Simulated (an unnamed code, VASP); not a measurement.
# KCdCO3F in two plane-wave programs, part 2 of 2

One calculation is typed for both programs; each brings its own data sets. How far apart do they land? The cell is taken from a series of runs on this material, whose earlier steps may have relaxed, scaled, displaced or heated it; both programs get it as it stands.

VASP 6.6.1 and the unnamed code.

So far: Set-up; the unnamed code: dielectric response, r2SCAN.

### Step 3. VASP: dielectric response, r2SCAN

Level of this step: r2SCAN; plane waves and PAW (Cd, K_sv, F, O, C) (VASP).

The same cell, functional and mesh now go to VASP, with its own data sets.

Lines of VASP's logs that name or quote its potential files are left out.

File INCAR:

```
SYSTEM = KCdCO3F
PREC = Accurate
ENCUT = 580
EDIFF = 1E-08
NELM = 120
ISMEAR = 0
SIGMA = 0.01
LREAL = .FALSE.
ALGO = Normal
METAGGA = R2SCAN
LASPH = .TRUE.
NBANDS = 32
LORBIT = 11
LWAVE = .FALSE.
LCHARG = .FALSE.
ISIF = 2
LCALCEPS = .TRUE.
LPEAD = .TRUE.
GGA_COMPAT = .FALSE.
EFERMI = MIDGAP
LMIXTAU = .TRUE.
KPAR = 2
```

File POSCAR:

```
KCdCO3F
1.0
    5.1324000000      0.0000000000      0.0000000000
   -2.5662000000      4.4447887824      0.0000000000
    0.0000000000      0.0000000000      4.4324000000
Cd K F O C
1 1 1 3 1
Direct
    0.6666666667      0.3333333333      0.5000000000
    0.0000000000      1.0000000000      0.0000000000
    0.6666666667      0.3333333333      0.0000000000
    0.6150000000      0.8075000000      0.5000000000
    0.1925000000      0.8075000000      0.5000000000
    0.1925000000      0.3850000000      0.5000000000
    0.3333333334      0.6666666666      0.5000000000
```

File KPOINTS:

```
Automatic mesh
0
Gamma
5 5 5
0 0 0
```

Potentials, in the order of the species: Cd, K_sv, F, O and C (PBE family, release 64).

Command:

```bash
$ mpirun -np 2 vasp_std
```

Numbers of over 12 decimals in the logs are rounded to 6 here.

Log:

```text
[banner, memory and clock lines left out]
running    2 mpi-ranks, on    1 nodes
 distrk:  each k-point on    1 cores,    2 groups
 distr:  one band on    1 cores,    1 groups

 POSCAR found type information on POSCAR CdK F O C
 POSCAR found :  5 types and       7 ions
|                                                                             |
|               ----> ADVICE to this user running VASP <----                  |
|                                                                             |
|     You enforced a specific xc type in the INCAR file but a different       |
|     [... a line on the potential file left out ...]
|     I HOPE YOU KNOW WHAT YOU ARE DOING!                                     |
|                                                                             |

 LDA part: xc-table for (None), standard interpolation
 POSCAR, INCAR and KPOINTS ok, starting setup
 FFT: planning ... GRIDC
 FFT: planning ... GRID_SOFT
 FFT: planning ... GRID
 WAVECAR not read
 entering main loop
       N       E                     dE             d eps       ncg     rms          rms(c)
DAV:   1     0.401688044595E+03    0.40169E+03   -0.29065E+04   960   0.169E+03
DAV:   2    -0.596009977595E+02   -0.46129E+03   -0.44219E+03  1144   0.427E+02
DAV:   3    -0.897927308751E+02   -0.30192E+02   -0.30013E+02  1176   0.112E+02
[... 8 lines left out ...]
DAV:  12    -0.699858192871E+02    0.70384E-01   -0.13472E-01   984   0.311E+00    0.258E-01
DAV:  13    -0.700746637850E+02   -0.88844E-01   -0.22443E-02  1008   0.119E+00    0.133E-01
DAV:  14    -0.701061273931E+02   -0.31464E-01   -0.18251E-02  1024   0.121E+00    0.101E-01
[...]
DAV:  21    -0.701096672208E+02   -0.42098E-05   -0.16366E-06  1104   0.105E-02    0.212E-03
DAV:  22    -0.701096683326E+02   -0.11118E-05   -0.26485E-07  1176   0.426E-03    0.873E-04
DAV:  23    -0.701096686781E+02   -0.34548E-06   -0.36945E-08  1128   0.201E-03    0.388E-04
DAV:  24    -0.701096687574E+02   -0.79324E-07   -0.34878E-08  1016   0.200E-03    0.230E-04
DAV:  25    -0.701096688771E+02   -0.11975E-06   -0.60010E-09   800   0.940E-04    0.106E-04
DAV:  26    -0.701096688380E+02    0.39089E-07   -0.35162E-09   760   0.563E-04    0.114E-04
DAV:  27    -0.701096688610E+02   -0.22951E-07   -0.17393E-09   680   0.401E-04    0.126E-04
DAV:  28    -0.701096688580E+02    0.30041E-08   -0.38931E-10   648   0.249E-04
|                                                                             |
|           W    W    AA    RRRRR   N    N  II  N    N   GGGG   !!!           |
|           W    W   A  A   R    R  NN   N  II  NN   N  G    G  !!!           |
|           W    W  A    A  R    R  N N  N  II  N N  N  G       !!!           |
|           W WW W  AAAAAA  RRRRR   N  N N  II  N  N N  G  GGG   !            |
|           WW  WW  A    A  R   R   N   NN  II  N   NN  G    G                |
|           W    W  A    A  R    R  N    N  II  N    N   GGGG   !!!           |
|                                                                             |
|     One or more components of EFIELD_PEAD are too large for comfort. In     |
|     all probability, you are too near to the onset of Zener tunneling.      |
|                                                                             |
|          e |E dot A_1| =  0.05132 > 1/10, E_g/N_1 =  0.04647                |
|          e |E dot A_2| =  0.02566 > 1/10, E_g/N_2 =  0.04647                |
|          e |E dot A_3| =  0.00000 > 1/10, E_g/N_3 =  0.04647                |
[...]
dp_tot=(  0.980E-02  0.121E-05  0.858E-10 )  diag[e(oo)]=(  2.75296    ---      ---   )
DMP:   4    -0.701096056179E+02   -0.29616E-05   -0.34960E-05  1248   0.853E-05   0.403E-06
 p_tot=( -0.385E+02  0.222E+02 -0.709E+02 )
dp_tot=(  0.101E-01  0.239E-05  0.701E-10 )  diag[e(oo)]=(  2.81495    ---      ---   )
DMP:   5    -0.701096077415E+02   -0.21236E-05   -0.20860E-05  1248   0.424E-05   0.187E-05
 p_tot=( -0.385E+02  0.222E+02 -0.709E+02 )
dp_tot=(  0.985E-02  0.360E-05  0.553E-10 )  diag[e(oo)]=(  2.76327    ---      ---   )
DMP:   6    -0.701096089524E+02   -0.12109E-05   -0.92831E-06  1248   0.189E-05   0.834E-06
 p_tot=( -0.385E+02  0.222E+02 -0.709E+02 )
dp_tot=(  0.958E-02  0.456E-05  0.519E-10 )  diag[e(oo)]=(  2.71443    ---      ---   )
DMP:   7    -0.701096094551E+02   -0.50266E-06   -0.48278E-06  1248   0.111E-05   0.191E-06
 p_tot=( -0.385E+02  0.222E+02 -0.709E+02 )
dp_tot=(  0.949E-02  0.515E-05  0.577E-10 )  diag[e(oo)]=(  2.69809    ---      ---   )
DMP:   8    -0.701096097433E+02   -0.28821E-06   -0.30406E-06  1248   0.639E-06   0.234E-06
 p_tot=( -0.385E+02  0.222E+02 -0.709E+02 )
[...]
DMP:   2    -0.701097591651E+02   -0.28875E-04   -0.20101E-04  1248   0.268E-04   0.452E-04
 p_tot=( -0.385E+02  0.222E+02 -0.709E+02 )
dp_tot=( -0.486E-06  0.784E-02  0.397E-10 )  diag[e(oo)]=(    ---    2.40226    ---   )
DMP:   3    -0.701097705526E+02   -0.11387E-04   -0.57505E-05  1248   0.109E-04   0.668E-05
 p_tot=( -0.385E+02  0.222E+02 -0.709E+02 )
[... 10 lines left out ...]
DMP:   7    -0.701097773391E+02   -0.50235E-06   -0.48293E-06  1248   0.111E-05   0.190E-06
 p_tot=( -0.385E+02  0.222E+02 -0.709E+02 )
dp_tot=( -0.449E-06  0.948E-02  0.320E-10 )  diag[e(oo)]=(    ---    2.69711    ---   )
DMP:   8    -0.701097776274E+02   -0.28830E-06   -0.30417E-06  1248   0.639E-06   0.234E-06
 p_tot=( -0.385E+02  0.222E+02 -0.709E+02 )
dp_tot=( -0.465E-06  0.950E-02  0.364E-10 )  diag[e(oo)]=(    ---    2.70046    ---   )
DMP:   9    -0.701097778200E+02   -0.19266E-06   -0.17507E-06  1248   0.332E-06   0.203E-06
 p_tot=( -0.385E+02  0.222E+02 -0.709E+02 )
dp_tot=( -0.469E-06  0.954E-02  0.394E-10 )  diag[e(oo)]=(    ---    2.70704    ---   )
DMP:  10    -0.701097779329E+02   -0.11288E-06   -0.92894E-07  1248   0.166E-06   0.127E-06
 p_tot=( -0.385E+02  0.222E+02 -0.709E+02 )
dp_tot=( -0.465E-06  0.955E-02  0.402E-10 )  diag[e(oo)]=(    ---    2.70950    ---   )
DMP:  11    -0.701097779908E+02   -0.57924E-07   -0.42896E-07  1248   0.774E-07   0.574E-07
 p_tot=( -0.385E+02  0.222E+02 -0.709E+02 )
dp_tot=( -0.458E-06  0.954E-02  0.398E-10 )  diag[e(oo)]=(    ---    2.70800    ---   )
DMP:  12    -0.701097780159E+02   -0.25048E-07   -0.19801E-07  1248   0.396E-07   0.190E-07
 p_tot=( -0.385E+02  0.222E+02 -0.709E+02 )
dp_tot=( -0.452E-06  0.953E-02  0.394E-10 )  diag[e(oo)]=(    ---    2.70550    ---   )
DMP:  13    -0.701097780270E+02   -0.11176E-07   -0.10456E-07  1248   0.223E-07   0.739E-08
 p_tot=( -0.385E+02  0.222E+02 -0.709E+02 )
dp_tot=( -0.448E-06  0.952E-02  0.397E-10 )  diag[e(oo)]=(    ---    2.70421    ---   )
DMP:  14    -0.701097780336E+02   -0.65602E-08   -0.67403E-08  1248   0.135E-07   0.641E-08
 final diagonalization full
 p_tot=( -0.385E+02  0.222E+02 -0.709E+02 )
dp_tot=( -0.446E-06  0.952E-02  0.406E-10 )  diag[e(oo)]=(    ---    2.70451    ---   )
       N       E                     dE             d eps       ncg     rms          rms(c)
SDA:   1    -0.701096688285E+02    0.10920E-03   -0.23487E-09  1248   0.587E-09   0.000E+00
DMP:   2    -0.701096688347E+02   -0.62018E-08   -0.19762E-10  1248   0.139E-09  -0.233E-09
 final diagonalization occupied
 p_tot=( -0.385E+02  0.222E+02 -0.709E+02 )
       N       E                     dE             d eps       ncg     rms          rms(c)
 p_tot=( -0.385E+02  0.222E+02 -0.709E+02 )
dp_tot=(  0.000E+00  0.000E+00  0.000E+00 )  diag[e(oo)]=(    ---      ---    1.00000 )
SDA:   1    -0.701539928345E+02   -0.44324E-01   -0.38938E-04  1248   0.973E-04   0.000E+00
 p_tot=( -0.385E+02  0.222E+02 -0.709E+02 )
dp_tot=(  0.143E-06 -0.109E-06  0.389E-02 )  diag[e(oo)]=(    ---      ---    1.69684 )
DMP:   2    -0.701540189821E+02   -0.26148E-04   -0.13692E-04  1248   0.169E-04   0.334E-04
 p_tot=( -0.385E+02  0.222E+02 -0.709E+02 )
dp_tot=(  0.228E-06 -0.186E-06  0.725E-02 )  diag[e(oo)]=(    ---      ---    2.29785 )
DMP:   3    -0.701540243019E+02   -0.53198E-05   -0.27485E-05  1248   0.108E-04  -0.764E-05
 p_tot=( -0.385E+02  0.222E+02 -0.709E+02 )
dp_tot=(  0.227E-06 -0.193E-06  0.834E-02 )  diag[e(oo)]=(    ---      ---    2.49309 )
DMP:   4    -0.701540251712E+02   -0.86931E-06   -0.30266E-05  1248   0.888E-05  -0.253E-05
 p_tot=( -0.385E+02  0.222E+02 -0.709E+02 )
dp_tot=(  0.187E-06 -0.163E-06  0.791E-02 )  diag[e(oo)]=(    ---      ---    2.41570 )
DMP:   5    -0.701540267191E+02   -0.15479E-05   -0.13911E-05  1248   0.339E-05   0.167E-06
 p_tot=( -0.385E+02  0.222E+02 -0.709E+02 )
dp_tot=(  0.157E-06 -0.138E-06  0.725E-02 )  diag[e(oo)]=(    ---      ---    2.29740 )
DMP:   6    -0.701540273308E+02   -0.61174E-06   -0.73176E-06  1248   0.205E-05  -0.423E-06
 p_tot=( -0.385E+02  0.222E+02 -0.709E+02 )
dp_tot=(  0.154E-06 -0.133E-06  0.696E-02 )  diag[e(oo)]=(    ---      ---    2.24620 )
DMP:   7    -0.701540276889E+02   -0.35809E-06   -0.39920E-06  1248   0.102E-05  -0.383E-07
 p_tot=( -0.385E+02  0.222E+02 -0.709E+02 )
dp_tot=(  0.165E-06 -0.140E-06  0.697E-02 )  diag[e(oo)]=(    ---      ---    2.24822 )
DMP:   8    -0.701540278800E+02   -0.19103E-06   -0.22086E-06  1248   0.574E-06  -0.422E-07
 p_tot=( -0.385E+02  0.222E+02 -0.709E+02 )
dp_tot=(  0.174E-06 -0.148E-06  0.704E-02 )  diag[e(oo)]=(    ---      ---    2.25988 )
DMP:   9    -0.701540280016E+02   -0.12160E-06   -0.13214E-06  1248   0.301E-06   0.561E-07
 p_tot=( -0.385E+02  0.222E+02 -0.709E+02 )
dp_tot=(  0.177E-06 -0.151E-06  0.706E-02 )  diag[e(oo)]=(    ---      ---    2.26269 )
DMP:  10    -0.701540280706E+02   -0.69029E-07   -0.56007E-07  1248   0.132E-06   0.148E-07
 p_tot=( -0.385E+02  0.222E+02 -0.709E+02 )
dp_tot=(  0.175E-06 -0.151E-06  0.704E-02 )  diag[e(oo)]=(    ---      ---    2.26051 )
DMP:  11    -0.701540280981E+02   -0.27536E-07   -0.33573E-07  1248   0.852E-07  -0.246E-08
 p_tot=( -0.385E+02  0.222E+02 -0.709E+02 )
dp_tot=(  0.173E-06 -0.149E-06  0.704E-02 )  diag[e(oo)]=(    ---      ---    2.25954 )
DMP:  12    -0.701540281168E+02   -0.18698E-07   -0.17926E-07  1248   0.393E-07   0.105E-07
 p_tot=( -0.385E+02  0.222E+02 -0.709E+02 )
dp_tot=(  0.172E-06 -0.148E-06  0.704E-02 )  diag[e(oo)]=(    ---      ---    2.26033 )
DMP:  13    -0.701540281260E+02   -0.91659E-08   -0.85630E-08  1248   0.209E-07   0.895E-09
 final diagonalization full
 p_tot=( -0.385E+02  0.222E+02 -0.709E+02 )
dp_tot=(  0.172E-06 -0.148E-06  0.705E-02 )  diag[e(oo)]=(    ---      ---    2.26108 )
   1 F= -.70154028E+02 E0= -.70154028E+02  d E =0.000000E+00
```

From OUTCAR (step 3):

```text
ion  position               nearest neighbor table
   1  0.667  0.333  0.500-   3 2.22   3 2.22   6 2.58   4 2.58   5 2.58   5 2.58   6 2.58   4 2.58
                             2 3.70   2 3.70   2 3.70   2 3.70   2 3.70   2 3.70
   2  0.000  0.000  0.000-   4 2.80   4 2.80   5 2.80   5 2.80   6 2.80   6 2.80   1 3.70   1 3.70
                             1 3.70   1 3.70   1 3.70   1 3.70
   3  0.667  0.333  0.000-   1 2.22   1 2.22
   4  0.615  0.807  0.500-   7 1.25   1 2.58   1 2.58   2 2.80   2 2.80
   5  0.193  0.807  0.500-   7 1.25   1 2.58   1 2.58   2 2.80   2 2.80
   6  0.193  0.385  0.500-   7 1.25   1 2.58   1 2.58   2 2.80   2 2.80
   7  0.333  0.667  0.500-   4 1.25   6 1.25   5 1.25

  LATTYP: Found a hexagonal cell.
 ALAT       =     5.1324000000
 C/A-ratio  =     0.8636115657

 Subroutine GETGRP returns: Found 12 space group operations
 (whereof 12 operations were pure point group operations)

The static configuration has the point symmetry D_3h.

 Found     15 irreducible k-points:

   k-points           NKPTS =     15   k-points in BZ     NKDIM =     15   number of bands    NBANDS=     32

   dimension x,y,z NGX =    40 NGY =   40 NGZ =   36
   dimension x,y,z NGXF=    80 NGYF=   80 NGZF=   72

   ENCUT  =  580.0 eV  42.63 Ry    6.53 a.u.  10.08 10.08  8.70*2*pi/ulx,y,z

   NELECT =      50.0000    total number of electrons

 k-points in reciprocal lattice and weights: Automatic mesh
   0.00000000  0.00000000  0.00000000       0.008
   0.20000000 -0.00000000  0.00000000       0.048
   0.40000000 -0.00000000  0.00000000       0.048
   0.20000000  0.20000000  0.00000000       0.048
   0.40000000  0.20000000  0.00000000       0.048
   0.00000000  0.00000000  0.20000000       0.016
   0.20000000 -0.00000000  0.20000000       0.096
   0.40000000 -0.00000000  0.20000000       0.096
   0.20000000  0.20000000  0.20000000       0.096
[...]
0.20000000  0.20000000  0.40000000       0.096
   0.40000000  0.20000000  0.40000000       0.096

 average (electrostatic) potential at core
       1 -45.5124       2 -38.7002       3 -82.6712       4 -78.1177       5 -78.1177
       6 -78.1177       7 -58.6077

            Ionic dipole moment: p[ion]=(   -38.49300    22.22394   -75.35080 ) |e| Angst

 Total electronic dipole moment: p[elc]=(    -0.01064     0.00615     4.43945 ) |e| Angst

 MACROSCOPIC STATIC DIELECTRIC TENSOR (including local field effects)
 ------------------------------------------------------
           2.704996     0.000000    -0.000000
          -0.000000     2.704996     0.000000
           0.000000    -0.000000     2.261082
 ------------------------------------------------------

 PIEZOELECTRIC TENSOR (including local field effects) (C/m^2)
          XX          YY          ZZ          XY          YZ          ZX
  --------------------------------------------------------------------------------
  x     0.00000     0.00000     0.00000    -0.35035     0.00000     0.00000
  y    -0.35035     0.35035     0.00000     0.00000     0.00000     0.00000
  z     0.00000     0.00000     0.00000    -0.00000     0.00000     0.00000

 BORN EFFECTIVE CHARGES (including local field effects) (in |e|, cummulative output)
 ---------------------------------------------------------------------------------
 ion    1
    1     2.55525     0.00000     0.00000
    2     0.00000     2.55525     0.00000
    3    -0.00000     0.00000     2.27302
 ion    2
    1     1.14798     0.00000     0.00000
    2     0.00000     1.14798     0.00000
    3     0.00000     0.00000     1.28810
 ion    3
    1    -0.92646     0.00000     0.00000
    2     0.00000    -0.92646     0.00000
    3     0.00000     0.00000    -1.73212
 ion    4
    1    -2.09760    -0.35872     0.00000
    2    -0.35872    -1.68339     0.00000
    3     0.00000     0.00000    -0.68421
 ion    5
    1    -2.09760     0.35872     0.00000
    2     0.35872    -1.68339     0.00000
    3     0.00000     0.00000    -0.68421
 ion    6
    1    -1.47628     0.00000     0.00000
    2    -0.00000    -2.30471     0.00000
    3     0.00000     0.00000    -0.68421
 ion    7
    1     2.89471     0.00000     0.00000
    2     0.00000     2.89471     0.00000
    3     0.00000     0.00000     0.22362

  Total        3.5605658      3.5605658     -1.0365364      0.0000000     -0.0000000      0.0000000
  in kB       56.4181739     56.4181739    -16.4242132      0.0000000     -0.0000000      0.0000000
  external PRESSURE =      32.1373782 kB  Pullay stress =       0.0000000 kB

  energy-cutoff  :      580.00
  volume of cell :      101.11
      direct lattice vectors                 reciprocal lattice vectors
     5.132400000  0.000000000  0.000000000     0.194840620  0.112491285  0.000000000
    -2.566200000  4.444788782  0.000000000     0.000000000  0.224982569  0.000000000
     0.000000000  0.000000000  4.432400000     0.000000000  0.000000000  0.225611407

 POSITION                                       TOTAL-FORCE (eV/Angst)
 -----------------------------------------------------------------------------------
      2.56620      1.48160      2.21620         0.000000      0.000000      0.000000
      0.00000      0.00000      0.00000         0.000000      0.000000      0.000000
      2.56620      1.48160      0.00000         0.000000      0.000000      0.000000
      1.08422      3.58917      2.21620         2.667473      1.540067     -0.000000
     -1.08422      3.58917      2.21620        -2.667473      1.540067     -0.000000
      0.00000      1.71124      2.21620         0.000000     -3.080133     -0.000000
      0.00000      2.96319      2.21620         0.000000      0.000000      0.000000
 -----------------------------------------------------------------------------------
    total drift:                                0.000005     -0.000003      0.000000
```

The log warns that the applied field is near the limit of Zener tunnelling for this mesh, so the response is less certain.

### Step 4. Side by side

Known differences besides the potentials themselves: VASP keeps PBE cores, the unnamed code makes them for the functional; fixed occupations in the unnamed code, narrow Gaussian smearing in VASP; VASP's response is taken on the typed mesh, the unnamed code refines its own for the field response alone; the data sets hold 58 valence electrons in the unnamed code (on its default PAW (the set named soft_2) files) and 50 in VASP; the cutoff is 500 eV in the unnamed code and 580 eV in VASP; VASP takes ε∞ from a finite field, the unnamed code from linear response. Total energies have different zeros and are not compared.

The two programs side by side:

```tsv
quantity	unnamed code	VASP	difference
ε∞ xx	2.74	2.71	+1.13 %
ε∞ yy	2.74	2.71	+1.13 %
ε∞ zz	2.29	2.26	+1.07 %
```

### Step 5. What came out

| Item | Value |
| --- | --- |
| difference in ε∞ xx (dielectric response, r2SCAN) | 1.1 % |

The difference in ε∞ xx is 1.1 % (dielectric response, r2SCAN), within the 5 % picked in this series as the mark of a large difference. The data sets hold unlike numbers of valence electrons (58 in the unnamed code and 50 in VASP), so part of the differences may come from the potentials. How closely two codes agree says nothing of how well the functional describes the real material.

### Going back: the field's strength, and how tightly its response was converged

The log of VASP's dielectric run in step 3 has this warning:

```text
 -----------------------------------------------------------------------------
|                                                                             |
|           W    W    AA    RRRRR   N    N  II  N    N   GGGG   !!!           |
|           W    W   A  A   R    R  NN   N  II  NN   N  G    G  !!!           |
|           W    W  A    A  R    R  N N  N  II  N N  N  G       !!!           |
|           W WW W  AAAAAA  RRRRR   N  N N  II  N  N N  G  GGG   !            |
|           WW  WW  A    A  R   R   N   NN  II  N   NN  G    G                |
|           W    W  A    A  R    R  N    N  II  N    N   GGGG   !!!           |
|                                                                             |
|     One or more components of EFIELD_PEAD are too large for comfort. In     |
|     all probability, you are too near to the onset of Zener tunneling.      |
|                                                                             |
|          e |E dot A_1| =  0.05132 > 1/10, E_g/N_1 =  0.04647                |
|          e |E dot A_2| =  0.02566 > 1/10, E_g/N_2 =  0.04647                |
|          e |E dot A_3| =  0.00000 > 1/10, E_g/N_3 =  0.04647                |
|                                                                             |
|     Possible SOLUTIONS:                                                     |
|      ) Choose a smaller electric field.                                     |
|      ) Use a less dense grid of k-points.                                   |
|                                                                             |
 -----------------------------------------------------------------------------
```

A finite field only has a stable state while its potential drop over the cells that the k mesh samples stays well below the gap. This field is past VASP's margin for that.

The rerun applies a weaker field. A weak field changes the energy so little that EDIFF has to be far tighter too. Changes to INCAR:

```diff
-EDIFF = 1E-08
+EDIFF = 1E-11
-NELM = 120
+NELM = 500
+EFIELD_PEAD = 0.002 0.002 0.002
```

The runs side by side:

| run | field (eV/Å) | Born charge xx of the first Cd (e) | Born charge zz of the first Cd (e) | Born charge zz of the first F (e) | Born charge xx of the first C (e) |
| --- | --- | --- | --- | --- | --- |
| first run | 0.01 | 2.555 | 2.273 | -1.732 | 2.895 |
| tighter thresholds | 0.01 | 2.602 | 2.330 | -1.766 | 2.875 |
| test | 0.004 | 2.602 | 2.330 | -1.766 | 2.874 |
| rerun | 0.002 | 2.602 | 2.330 | -1.767 | 2.874 |

The last step of the series changes these results by at most 0.001 e, which is about how well the rerun is converged in this setting. The warning on the field is gone from the rerun's log. The first run was on 2 MPI ranks of Intel Xeon Platinum 8488C (Sapphire Rapids), shared host. The new runs used another build of VASP 6.6.1, on 8 MPI ranks of AMD EPYC (Zen 3) in a virtual machine, shared host.

The Born charge zz of the first Cd goes from 2.273 to 2.330 e (+2.5 %). The second row already has most of that change, so it comes mainly from how the first run was converged. The piezoelectric tensor changes by up to 4.5 % of its largest element. These values supersede the first ones. Other numbers and conclusions above still rest on the first settings, and may be off too.

Beside the unnamed code, whose run is unchanged (differences are the unnamed code less VASP):

| quantity | unnamed code | VASP, first | VASP, rerun | difference, first | difference, rerun |
| --- | --- | --- | --- | --- | --- |
| ε∞ zz | 2.285 | 2.261 | 2.263 | +0.024 | +0.022 |

[Lines on the potential files, build, host, timing and source positions are cut from VASP's logs without a mark.]

[Logs are printed without paths, hosts, clocks, repeated set-up lines and the standing remarks that a program may print on its own settings, such as how far it seeks lower states.]

[Hosts, paths, dates, database ids (printed as entryN), source tags and the programs' standing remarks are cut or masked in the printed files.]

[VASP runs that did not converge can be left out without a line of their own.]
